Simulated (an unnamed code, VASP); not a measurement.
# How long does G₀W₀@PBE take for Ag2IBr?

The system is a crystal of composition Ag2IBr. A run at the G₀W₀@PBE level (4 atoms, 4×4×2 k mesh) took 31 min in VASP, with 1 MPI rank on an AMD EPYC (Zen 5).

Cell: 4 atoms, space group P4/mmm, edges of 4.241, 4.241 and 5.906 Å, angles of 90°, 26.55 Å³ per atom. Single points, run with VASP 6.6.1. Settings: no spin polarisation.

| Method | Basis | k mesh | Gap (eV) | Pressure (GPa) | Wall time | Hardware | Notes |
| --- | --- | --- | --- | --- | --- | --- | --- |
| PBE | PAW (Ag, Br, I), 520 eV | 6×6×4 | 0.53 | 0.8 | 34 s | 1 MPI rank, Intel Xeon 6975P-C (Granite Rapids) | also forces and stress |
| r²SCAN | PAW (Ag, Br, I), 520 eV | 6×6×4 | 1.03 | −0.1 | 92 s | 1 MPI rank, Intel Xeon 6975P-C (Granite Rapids) | also forces and stress |
| HSE06 | PAW (Ag, Br, I), 400 eV | 4×4×2 | 1.69 | 0.5 | 21 min | 1 MPI rank, AMD EPYC (Zen 5) | also forces and stress |
| G₀W₀@LDA | PAW (Ag_GW, Br_GW, I_GW), 500 eV | 2×2×2 | 1.38 | – | 10 min | 1 MPI rank, Intel Xeon | 296 bands; screening to 200 eV; PRECFOCK = Fast |
| G₀W₀@PBE | PAW (Ag_GW, Br_GW, I_GW), 500 eV | 4×4×2 | 1.52 | – | 31 min | 1 MPI rank, AMD EPYC (Zen 5) | 296 bands; screening to 100 eV; PRECFOCK = Fast |
| G₀W₀@r²SCAN | PAW (Ag_GW, Br_GW, I_GW), 500 eV | 2×2×2 | 1.87 | – | 6.6 min | 1 MPI rank, Intel Xeon | 48 bands; screening to 100 eV; PRECFOCK = Fast |

No ratio to PBE is drawn for the higher levels, because of different hardware or settings or possibly different loads on the hosts. The gap is 0.50 eV wider with r²SCAN than with PBE. The 1.38 eV of G₀W₀@LDA is a quasiparticle gap; its starting point has 0.16 eV. The times of r²SCAN and HSE06 include a first step with PBE, which took 24 s and 15 s. Of the 6.6 min for G₀W₀@r²SCAN, the GW step itself took 46 s. A busy host probably lengthened the runs of PBE and r²SCAN.

The cell is the same as above. Single points with forces and stress, computed with the unnamed code. Settings: no spin polarisation.

| Method | Basis | k mesh | Gap (eV) | Pressure (GPa) | Hardware | Notes |
| --- | --- | --- | --- | --- | --- | --- |
| PBE | PAW, 420 eV | 4×4×4 | 0.53 | 1.0 | 4 threads, Arm Neoverse N1 |  |
| r²SCAN | PAW, 500 eV | 6×6×4 | 1.08 | 0.0 | 2 threads, Arm Neoverse N1 | also bands on a path |
| HSE06 | PAW, 420 eV | 4×4×4 | 1.71 | 0.8 | 2 threads, Arm Neoverse N1 | also bands on a path |

No ratio to PBE is drawn for r²SCAN or HSE06, since the runs differ in hardware and settings. From PBE to HSE06 the gap goes from 0.53 to 1.71 eV.

Starting cell: 4 atoms, space group P4/mmm, edges of 4.273, 4.273 and 5.948 Å, angles of 90°, 27.15 Å³ per atom. Relaxation of cell and atoms, run with VASP 6.6.1. Settings: plane waves to 550 eV with PAW (Ag, Br, I); a 6×6×4 k mesh; no spin polarisation. r²SCAN took 11 min with 1 MPI rank on an AMD EPYC (Zen 5). Result: relaxed volume 26.50 Å³/atom, gap 1.03 eV.

The time of r²SCAN includes a first relaxation with PBE, which took 2.8 min.

Each step of the G₀W₀@PBE run was launched with `mpirun -np 1 vasp_std > vasp.out`.

Times are wall-clock times, each measured once on a shared host, where other jobs can slow it. Gaps are read on the k mesh, which can miss the band edges. The 2×2×2 mesh is coarse, and a denser one would cost more. Results belong to these settings; their convergence is not shown here.

A second look at the settings:

There is a warning in the output of one of the VASP runs behind these results (Ag2IBr, GW on LDA, 2×2×2 mesh):

```
Automatic setting of frequency mesh for GW failed. Frequency mesh
properly not suitable for determining QP energies. Consider
increasing number of kpoints.
```

The frequency grid, with NOMEGA = 96 and OMEGAMAX = 20, is too coarse for a Kohn–Sham gap of 0.16 eV. The warning speaks of k-points, but it appears when OMEGAMAX/NOMEGA is more than about half the Kohn–Sham gap, and a denser frequency grid ends it on the same k mesh.

So the calculation was run again with this line in the INCAR, and nothing else changed:

```
NOMEGA = 272
```

The warning no longer appears. A third run, with NOMEGA = 416, tests whether that is enough.

|  | first run | second run | third run |
| --- | --- | --- | --- |
| quasiparticle gap (eV) | 1.38 | 1.44 | 1.40 |
| least direct quasiparticle gap (eV) | 2.98 | 2.99 | 2.98 |

The gap is not yet settled: the two finer grids differ by 0.04 eV. VASP's default broadening (CSHIFT) shrinks with the grid's spacing, so finer grids also sharpen the poles, and the three values, 1.38 to 1.44 eV, show the uncertainty from this source. The k mesh, the bands and the response cutoff are unchanged, so this says nothing about their convergence.

All runs used VASP 6.6.1, the later ones in a build with local bug fixes that don't change this comparison. The second took 19 min on one core of an Intel Xeon 6975P-C, on a shared host.

One of the unnamed-code runs was launched with `dft run input.yaml --threads 4 --pin off --max-ram 3686MiB --backend cpu --events-out ev --progress --plain --runs-dir out`.
